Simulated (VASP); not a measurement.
# Mg3H2 (Pm-3m) in VASP: notebook

The runs below take Mg3H2 through single point, relaxation of cell and atoms, with PBE.

All numbers are computed with VASP 6.6.1; they aren't measurements. Logs are shortened: lines on timing, memory, paths and dates and some standing lists are left out, and cuts for length are marked.

## Step 1: The cell of the first run

It takes space group Pm-3m (No. 221, cubic). The conventional cell has a = 4.353 Å, b = 4.353 Å, c = 4.353 Å, α = 90.00°, β = 90.00°, γ = 90.00°. Mg (site symmetry 4/mmm) is surrounded by 2 H at 2.18 Å. Around H (site symmetry m-3m) lie 12 Mg at 3.08 Å. Around H (site symmetry m-3m) lie 6 Mg at 2.18 Å.

The cell was built by a generator and needn't be a form met in nature.

## Step 2: Single point, PBE (species swapped into the Tl2F3 type (Pm-3m, No. 221))

Contents of INCAR:

```
PREC = Accurate
ENCUT = 520
EDIFF = 1E-6
ISMEAR = 0
SIGMA = 0.1
LREAL = False
LASPH = True
NELM = 80
ALGO = Fast
ISIF = 2
LWAVE = False
LCHARG = False
GGA = PE
NBANDS = 12
```

Contents of KPOINTS:

```
Automatic mesh
0
Gamma
  4 4 4
```

Contents of POSCAR:

```
Mg3H2
1.0
    4.3525204766      0.0000000000      0.0000000000
    0.0000000000      4.3525204766      0.0000000000
    0.0000000000      0.0000000000      4.3525204766
Mg H
3 2
Direct
    0.5000000000      0.0000000000      0.0000000000
    0.0000000000      0.5000000000      0.0000000000
    0.0000000000      0.0000000000      0.5000000000
    0.5000000000      0.5000000000      0.5000000000
    0.0000000000      0.0000000000      0.0000000000
```

Potentials or basis: VASP PAW PBE potentials, release 64 (Mg, H).

Run with:

```sh
$ cat potpaw_PBE.64/Mg/POTCAR potpaw_PBE.64/H/POTCAR > POTCAR
$ mpirun -np 1 vasp_std > vasp.out
```

OUTCAR:

```text
PREC = Accurate
   ENCUT = 520
   EDIFF = 1E-6
   ISMEAR = 0
   LREAL = False
   LASPH = True
   NELM = 80
   ISIF = 2
   GGA = PE

 ion  position               nearest neighbor table
   1  0.500  0.000  0.000-   5 2.18   5 2.18   2 3.08   3 3.08   2 3.08   2 3.08   3 3.08   3 3.08
                             3 3.08   2 3.08
   2  0.000  0.500  0.000-   5 2.18   5 2.18   1 3.08   3 3.08   1 3.08   3 3.08   3 3.08   3 3.08
                             1 3.08   1 3.08
   3  0.000  0.000  0.500-   5 2.18   5 2.18   1 3.08   1 3.08   2 3.08   2 3.08   2 3.08   2 3.08
                             1 3.08   1 3.08
   4  0.500  0.500  0.500-
   5  0.000  0.000  0.000-   1 2.18   2 2.18   3 2.18   3 2.18   2 2.18   1 2.18

  LATTYP: Found a simple cubic cell.
 ALAT       =     4.3525204766

  Lattice vectors:

 A1 = (   4.3525204766,   0.0000000000,   0.0000000000)
 A2 = (   0.0000000000,   4.3525204766,   0.0000000000)
 A3 = (   0.0000000000,   0.0000000000,   4.3525204766)

Analysis of symmetry for initial positions (statically):
=====================================================================
 Subroutine PRICEL returns:
 Original cell was already a primitive cell.

 Routine SETGRP: Setting up the symmetry group for a
 simple cubic supercell.

 Subroutine GETGRP returns: Found 48 space group operations
 (whereof 48 operations were pure point group operations)
 out of a pool of 48 trial point group operations.

The static configuration has the point symmetry O_h .

Analysis of symmetry for dynamics (positions and initial velocities):
=====================================================================
 Subroutine PRICEL returns:
 Original cell was already a primitive cell.

 Routine SETGRP: Setting up the symmetry group for a
 simple cubic supercell.

 Subroutine GETGRP returns: Found 48 space group operations
 (whereof 48 operations were pure point group operations)
 out of a pool of 48 trial point group operations.

The dynamic configuration has the point symmetry O_h .

 Subroutine INISYM returns: Found 48 space group operations
 (whereof 48 operations are pure point group operations),
 and found     1 'primitive' translations

----------------------------------------------------------------------------------------

                                     Primitive cell

  volume of cell :      82.4560

  direct lattice vectors                    reciprocal lattice vectors
     4.352520477  0.000000000  0.000000000     0.229751935  0.000000000  0.000000000
     0.000000000  4.352520477  0.000000000     0.000000000  0.229751935  0.000000000
     0.000000000  0.000000000  4.352520477     0.000000000  0.000000000  0.229751935

  length of vectors
     4.352520477  4.352520477  4.352520477     0.229751935  0.229751935  0.229751935

  position of ions in fractional coordinates (direct lattice)
     0.500000000  0.000000000  0.000000000
     0.000000000  0.500000000  0.000000000
     0.000000000  0.000000000  0.500000000
     0.500000000  0.500000000  0.500000000
     0.000000000  0.000000000  0.000000000

  ion indices of the primitive-cell ions
   primitive index   ion index
                 1           1
                 2           2
                 3           3
                 4           4
                 5           5

----------------------------------------------------------------------------------------

 KPOINTS: Automatic mesh

Automatic generation of k-mesh.
 Grid dimensions read from file:
 generate k-points for:    4    4    4

 Generating k-lattice:

  Cartesian coordinates                     Fractional coordinates (reciprocal lattice)
     0.057437984  0.000000000  0.000000000     0.250000000  0.000000000  0.000000000
     0.000000000  0.057437984  0.000000000     0.000000000  0.250000000  0.000000000
     0.000000000  0.000000000  0.057437984     0.000000000  0.000000000  0.250000000

  Length of vectors
     0.057437984  0.057437984  0.057437984

  Shift w.r.t. Gamma in fractional coordinates (k-lattice)
     0.000000000  0.000000000  0.000000000

 Subroutine IBZKPT returns following result:
 ===========================================

 Found     10 irreducible k-points:

 Following reciprocal coordinates:
            Coordinates               Weight
  0.000000  0.000000  0.000000      1.000000
  0.250000  0.000000  0.000000      6.000000
  0.500000  0.000000  0.000000      3.000000
  0.250000  0.250000  0.000000     12.000000
  0.500000  0.250000  0.000000     12.000000
  0.500000  0.500000  0.000000      3.000000
  0.250000  0.250000  0.250000      8.000000
  0.500000  0.250000  0.250000     12.000000
  0.500000  0.500000  0.250000      6.000000
  0.500000  0.500000  0.500000      1.000000
   k-points           NKPTS =     10   k-points in BZ     NKDIM =     10   number of bands    NBANDS=     12
   number of dos      NEDOS =    301   number of ions     NIONS =      5
   total plane-waves  NPLWV =  32768
   dimension x,y,z NGX =    32 NGY =   32 NGZ =   32
   dimension x,y,z NGXF=    64 NGYF=   64 NGZF=   64
   ions per type =               3   2
   NGX,Y,Z   is equivalent  to a cutoff of  12.22, 12.22, 12.22 a.u.
   NGXF,Y,Z  is equivalent  to a cutoff of  24.45, 24.45, 24.45 a.u.
 SYSTEM =  unknown system
   PREC   = accura    normal or accurate (medium, high low for compatibility)
   ISTART =      0    job   : 0-new  1-cont  2-samecut
   ICHARG =      2    charge: 1-file 2-atom 10-const
   ISPIN  =      1    spin polarized calculation?
   LNONCOLLINEAR =      F non collinear calculations
   LSORBIT =      F    spin-orbit coupling
   LASPH  =      T    aspherical Exc in radial PAW
   ENCUT  =  520.0 eV  38.22 Ry    6.18 a.u.   8.09  8.09  8.09*2*pi/ulx,y,z
   NELM   =     80;   NELMIN=  2; NELMDL= -5     # of ELM steps
   EDIFF  = 0.1E-05   stopping-criterion for ELM
   LREAL  =      F    real-space projection
   EDIFFG = 0.1E-04   stopping-criterion for IOM
   NSW    =      0    number of steps for IOM
   IBRION =     -1    ionic relax: 0-MD 1-quasi-New 2-CG
   NFREE  =      0    steps in history (QN), initial steepest desc. (CG)
   ISIF   =      2    stress and relaxation
   ISYM   =      2    0-nonsym 1-usesym 2-fastsym
   POTIM  = 0.5000    time-step for ionic-motion
   TEBEG  =    0.0;   TEEND  =   0.0 temperature during run
   PSTRESS=    0.0 pullay stress
   NELECT =       8.0000    total number of electrons
   NUPDOWN=      -1.0000    fix difference up-down
   EMIN   =  10.00;   EMAX   =-10.00  energy-range for DOS
   EFERMI =   0.00;   METHOD = LEGACY
   ISMEAR =     0;   SIGMA  =   0.10  broadening in eV -4-tet -1-fermi 0-gaus
   EFERMI_NEDOS =   21; number of points for ismear=-14 and -15
   IALGO  =     68    algorithm
   IMIX   =      4    mixing-type and parameters
     AMIX     =   0.40;   BMIX     =  1.00
     AMIX_MAG =   1.60;   BMIX_MAG =  1.00
  volume/ion in A,a.u.               =      16.49       111.29
  Fermi-wavevector in a.u.,A,eV,Ry     =   0.752253  1.421552  7.699330  0.565885
  Thomas-Fermi vector in A             =   1.849421
   LORBIT       =      0    0 simple, 1 ext, 2 COOP (PROOUT), +10 PAW based schemes
   GGA     = PE    functional components
   LHFCALC =     F    Hartree Fock is set to
   AEXX    =    0.0000 exact exchange contribution
   IVDW    =     0    specifies the selected vdW correction
   LEPSILON=     F    determine dielectric tensor
   LRPA    =     F    only Hartree local field effects (RPA)
 non-spin polarized calculation
 RMM-DIIS sequential band-by-band and
 Gauss-broadening in eV      SIGMA  =   0.10
  energy-cutoff  :      520.00
  volume of cell :       82.46
 maximum number of plane-waves:      2272
   NGX = 17   NGY = 17   NGZ = 17

 number of electron       7.9999997 magnetization

 Free energy of the ion-electron system (eV)
  ---------------------------------------------------
  ext. energy  EPLUGINS =         0.00000000
  ---------------------------------------------------
  free energy    TOTEN  =        -8.81234360 eV

  energy without entropy =       -8.80032800  energy(sigma->0) =       -8.80633580

 E-fermi :   2.1139     XC(G=0):  -8.3397

 val. band max:        2.0893714681   @ k =   0.5000   0.5000   0.2500
 cond. band min:       2.1315300865   @ k =   0.2500   0.2500   0.2500
 fundamental gap:      0.0421586184
 Fermi energy:         2.1139321927

 k-point     1 :       0.0000    0.0000    0.0000
  band No.  band energies     occupation
      1      -6.1518      2.00000
      2      -1.3385      2.00000
      3       2.4979      0.00000
      4       2.4979      0.00000
      5       2.4979      0.00000
      6       3.9509      0.00000
      7       3.9509      0.00000
      8       4.5747      0.00000
      9       9.4400      0.00000
     10       9.4400      0.00000
     11       9.4400      0.00000
     12      10.5868      0.00000

 k-point     2 :       0.2500    0.0000    0.0000
  band No.  band energies     occupation
      1      -5.7966      2.00000
      2      -2.0019      2.00000
      3       1.4630      2.00000
      4       2.9013      0.00000
      5       2.9013      0.00000
      6       3.7153      0.00000
      7       4.4234      0.00000
      8       6.7773      0.00000
      9       6.7773      0.00000
     10       6.8581      0.00000
     11       8.3035      0.00000
     12       9.8370      0.00000

 k-point     3 :       0.5000    0.0000    0.0000
  band No.  band energies     occupation
      1      -5.2556      2.00000
      2      -2.9618      2.00000
      3       1.8077      1.99999
      4       2.5708      0.00000
      5       3.6781      0.00000
      6       3.6781      0.00000
      7       5.1062      0.00000
      8       5.1062      0.00000
      9       5.4203      0.00000
     10       6.4977      0.00000
     11      10.1469      0.00000
     12      10.4930      0.00000

 k-point     4 :       0.2500    0.2500    0.0000
  band No.  band energies     occupation
      1      -5.4660      2.00000
      2      -2.0334      2.00000
      3       0.3214      2.00000
      4       2.5477      0.00000
      5       3.0737      0.00000
      6       3.3019      0.00000
      7       5.5691      0.00000
      8       6.9629      0.00000
      9       7.1753      0.00000
     10       7.1910      0.00000
     11       7.2606      0.00000
     12       9.3454      0.00000

 k-point     5 :       0.5000    0.2500    0.0000
  band No.  band energies     occupation
      1      -4.9897      2.00000
      2      -2.5171      2.00000
      3       0.4143      2.00000
      4       1.0916      2.00000
      5       4.0664      0.00000
      6       4.1474      0.00000
      7       4.3015      0.00000
      8       5.5266      0.00000
      9       7.8555      0.00000
     10       7.9266      0.00000
     11       8.5669      0.00000
     12       8.8691      0.00000

 k-point     6 :       0.5000    0.5000    0.0000
  band No.  band energies     occupation
      1      -4.6511      2.00000
      2      -1.5485      2.00000
      3      -0.6262      2.00000
      4      -0.6262      2.00000
      5       4.5980      0.00000
      6       4.6965      0.00000
      7       4.7901      0.00000
      8       6.3249      0.00000
      9       6.3249      0.00000
     10       7.4921      0.00000
     11       7.4921      0.00000
     12       7.8756      0.00000

 k-point     7 :       0.2500    0.2500    0.2500
  band No.  band energies     occupation
      1      -5.1607      2.00000
      2      -1.9194      2.00000
      3       0.7868      2.00000
      4       0.7868      2.00000
      5       2.1315      0.80346
      6       4.5204      0.00000
      7       4.5204      0.00000
      8       5.6164      0.00000
      9       7.3484      0.00000
     10       8.3894      0.00000
     11       8.3894      0.00000
     12       9.6759      0.00000

 k-point     8 :       0.5000    0.2500    0.2500
  band No.  band energies     occupation
      1      -4.7431      2.00000
      2      -2.0854      2.00000
      3       0.4272      2.00000
      4       1.0469      2.00000
      5       1.9145      1.99520
      6       2.5238      0.00000
      7       5.2330      0.00000
      8       5.2460      0.00000
      9       6.9616      0.00000
     10       9.0628      0.00000
     11       9.7492      0.00000
     12       9.7848      0.00000

 k-point     9 :       0.5000    0.5000    0.2500
  band No.  band energies     occupation
      1      -4.4376      2.00000
      2      -1.1937      2.00000
      3      -0.1538      2.00000
      4      -0.1538      2.00000
      5       2.0894      1.27166
      6       2.9330      0.00000
      7       3.6595      0.00000
      8       3.6595      0.00000
      9       8.1043      0.00000
     10       9.7934      0.00000
     11      10.8923      0.00000
     12      10.8923      0.00000

 k-point    10 :       0.5000    0.5000    0.5000
  band No.  band energies     occupation
      1      -4.1840      2.00000
      2      -0.6298      2.00000
      3       0.9920      2.00000
      4       0.9920      2.00000
      5       0.9920      2.00000
      6       1.6121      2.00000
      7       1.6121      2.00000
      8       1.6121      2.00000
      9      10.2450      0.00000
     10      11.0539      0.00000
     11      13.9347      0.00000
     12      13.9348      0.00000

------------------------ aborting loop because EDIFF is reached ----------------------------------------

  FORCE on cell =-STRESS in cart. coord.  units (eV):
  Direction    XX          YY          ZZ          XY          YZ          ZX
  --------------------------------------------------------------------------------------
  -------------------------------------------------------------------------------------
  Total       -0.0241202     -0.0241202     -0.0241202      0.0000000      0.0000000     -0.0000000
  in kB       -0.4686728     -0.4686728     -0.4686728      0.0000000      0.0000000     -0.0000000
  external PRESSURE =      -0.4686728 kB  Pullay stress =       0.0000000 kB

 VOLUME and BASIS-vectors are now :
 -----------------------------------------------------------------------------
  energy-cutoff  :      520.00
  volume of cell :       82.46
      direct lattice vectors                 reciprocal lattice vectors
     4.352520477  0.000000000  0.000000000     0.229751935  0.000000000  0.000000000
     0.000000000  4.352520477  0.000000000     0.000000000  0.229751935  0.000000000
     0.000000000  0.000000000  4.352520477     0.000000000  0.000000000  0.229751935

 POSITION                                       TOTAL-FORCE (eV/Angst)
 -----------------------------------------------------------------------------------
      2.17626      0.00000      0.00000         0.000000      0.000000      0.000000
      0.00000      2.17626      0.00000         0.000000      0.000000      0.000000
      0.00000      0.00000      2.17626         0.000000      0.000000      0.000000
      2.17626      2.17626      2.17626         0.000000      0.000000      0.000000
      0.00000      0.00000      0.00000         0.000000      0.000000      0.000000
 -----------------------------------------------------------------------------------
    total drift:                                0.000000      0.000000     -0.000000

  FREE ENERGIE OF THE ION-ELECTRON SYSTEM (eV)
  ---------------------------------------------------
  free  energy   TOTEN  =        -8.8123435982 eV

  energy  without entropy=       -8.8003280040  energy(sigma->0) =       -8.80633580
```

Run time: 13 s. Hardware: 1 thread of Intel Xeon Platinum 8175M at 2.50GHz (Skylake/Cascade Lake), shared host; peak memory 0.17 GiB.

Results:

| Property | Result |
| --- | --- |
| Free energy | -8.8123 eV |
| Pressure | 0.0 GPa |
| Band gap on the k mesh | none (metal or under the smearing width) |

Levels at points of the mesh, in eV from the Fermi level:
```tsv
k point	band 1	band 2	band 3	band 4	band 5	band 6	band 7	band 8
(0.00, 0.00, 0.00)	-8.27	-3.45	0.38	0.38	0.38	1.84	1.84	2.46
(0.50, 0.00, 0.00)	-7.37	-5.08	-0.31	0.46	1.56	1.56	2.99	2.99
(0.50, 0.50, 0.00)	-6.77	-3.66	-2.74	-2.74	2.48	2.58	2.68	4.21
(0.50, 0.50, 0.50)	-6.30	-2.74	-1.12	-1.12	-1.12	-0.50	-0.50	-0.50
```

Caveat: the k mesh is coarse (spacing up to 0.36 Å⁻¹), so the values aren't converged.

## Step 3: Relaxation of cell and atoms, PBE (species swapped into the Tl2F3 type (Pm-3m, No. 221))

Contents of INCAR:

```
  PREC = Accurate
  ENCUT = 600
  EDIFF = 1E-6
  ISMEAR = 0
  SIGMA = 0.1
  LREAL = False
  LASPH = True
  NELM = 100
  ALGO = Normal
  ISIF = 3
  LWAVE = False
  LCHARG = False
  GGA = PE
  IBRION = 2
  NSW = 90
  EDIFFG = -0.04
```

KPOINTS is that of step 2.

POSCAR: that of step 2 with these lines changed.

```diff
@@ -2,5 +2,5 @@
 1.0
-    4.3525204766      0.0000000000      0.0000000000
-    0.0000000000      4.3525204766      0.0000000000
-    0.0000000000      0.0000000000      4.3525204766
+    4.0562464400      0.0000000000      0.0000000000
+    0.0000000000      4.0562464400      0.0000000000
+    0.0000000000      0.0000000000      4.0562464400
 Mg H
```

Potentials or basis: VASP PAW PBE potentials, release 64 (Mg, H).

Run with:

```sh
$ cat potpaw_PBE.64/Mg/POTCAR potpaw_PBE.64/H/POTCAR > POTCAR
$ mpirun -np 1 vasp_std > vasp.out
```

Run time: 34 s. Hardware: 1 thread of Intel Xeon Platinum 8175M at 2.50GHz (Skylake/Cascade Lake), shared host; peak memory 0.17 GiB.

Results (log left out):

| Property | Result |
| --- | --- |
| Free energy | -8.8103 eV |
| Relaxed volume | 16.53 Å³/atom |
| Relaxed cell | a = 4.356 Å, b = 4.356 Å, c = 4.356 Å, α = 90.00°, β = 90.00°, γ = 90.00° |
| Space group after relaxing (to 0.05 Å) | Pm-3m (No. 221) |
| Energy gained by relaxing | 86.5 meV/atom |
| Ionic steps | 4 |
| Pressure after relaxing | -0.1 GPa |

Step by step:
| step | energy change (eV) | largest force (eV/Å) | pressure (GPa) | volume (Å³) |
| --- | --- | --- | --- | --- |
| 1 | 0.0000 | 0.0000 | 10.43 | 66.74 |
| 2 | -0.3636 | 0.0000 | 3.46 | 75.49 |
| 3 | -0.4195 | 0.0000 | -1.23 | 85.68 |
| 4 | -0.4326 | 0.0000 | -0.12 | 82.65 |

Final structure:
```xyz
5
Lattice="4.3560 0.0000 0.0000 0.0000 4.3560 0.0000 0.0000 0.0000 4.3560" Properties=species:S:1:pos:R:3 pbc="T T T"
Mg    2.1780    0.0000    0.0000
Mg    0.0000    2.1780    0.0000
Mg    0.0000    0.0000    2.1780
H     2.1780    2.1780    2.1780
H     0.0000    0.0000    0.0000
```

Levels at points of the mesh, in eV from the Fermi level:
| k point | band 1 | band 2 | band 3 | band 4 | band 5 | band 6 | band 7 | band 8 |
| --- | --- | --- | --- | --- | --- | --- | --- | --- |
| (0.00, 0.00, 0.00) | -8.25 | -3.44 | 0.39 | 0.39 | 0.39 | 1.83 | 1.83 | 2.45 |
| (0.50, 0.00, 0.00) | -7.36 | -5.06 | -0.30 | 0.45 | 1.56 | 1.56 | 2.99 | 2.99 |
| (0.50, 0.50, 0.00) | -6.75 | -3.65 | -2.73 | -2.73 | 2.48 | 2.58 | 2.68 | 4.21 |
| (0.50, 0.50, 0.50) | -6.29 | -2.74 | -1.12 | -1.12 | -1.12 | -0.50 | -0.50 | -0.50 |

Caveat: the k mesh is coarse (spacing up to 0.39 Å⁻¹), so the values aren't converged; the volume moved by over 15 % at a fixed basis, so the end points are rough; the bands computed are all filled at some k points, so no gap is given.

The «fundamental gap» in VASP's log is the distance between the sampled levels on either side of the Fermi energy, which even a metal has on a finite mesh.

Checking the settings:

The output of one of the VASP runs behind these results (Mg3H2, PBE, 4×4×4 mesh) holds a warning:

```
Your highest band is occupied at some k-points! Unless you are
performing a calculation for an insulator or semiconductor, without
unoccupied bands, you have included TOO FEW BANDS!! Please increase
the parameter NBANDS in file INCAR to ensure that the highest band
is unoccupied at all k-points. It is always recommended to include
a few unoccupied bands to accelerate the convergence of
molecular-dynamics runs (even for insulators or semiconductors),
since the presence of unoccupied bands improves wavefunction
prediction and helps to suppress 'band-crossings'.
```

With 8 bands the highest one wasn't always empty. A run without an empty band can't tell whether further states should be occupied, and if they should, its results are off.

So the calculation was run again with this line in the INCAR, and nothing else changed:

```
NBANDS = 14
```

The warning no longer appears.

|  | first run | second run |
| --- | --- | --- |
| energy per atom, σ → 0 (eV) | -1.7609 | -1.7609 |
| relaxed volume per atom (Å³) | 16.53 | 16.53 |
| relaxed length of the first cell vector (Å) | 4.356 | 4.356 |

Here the values hardly move, which could only be known by checking.

Both runs used VASP 6.6.1, the later one in a build with local bug fixes. The second took 31 s on one core of an Intel Xeon Platinum 8375C, on a shared host.
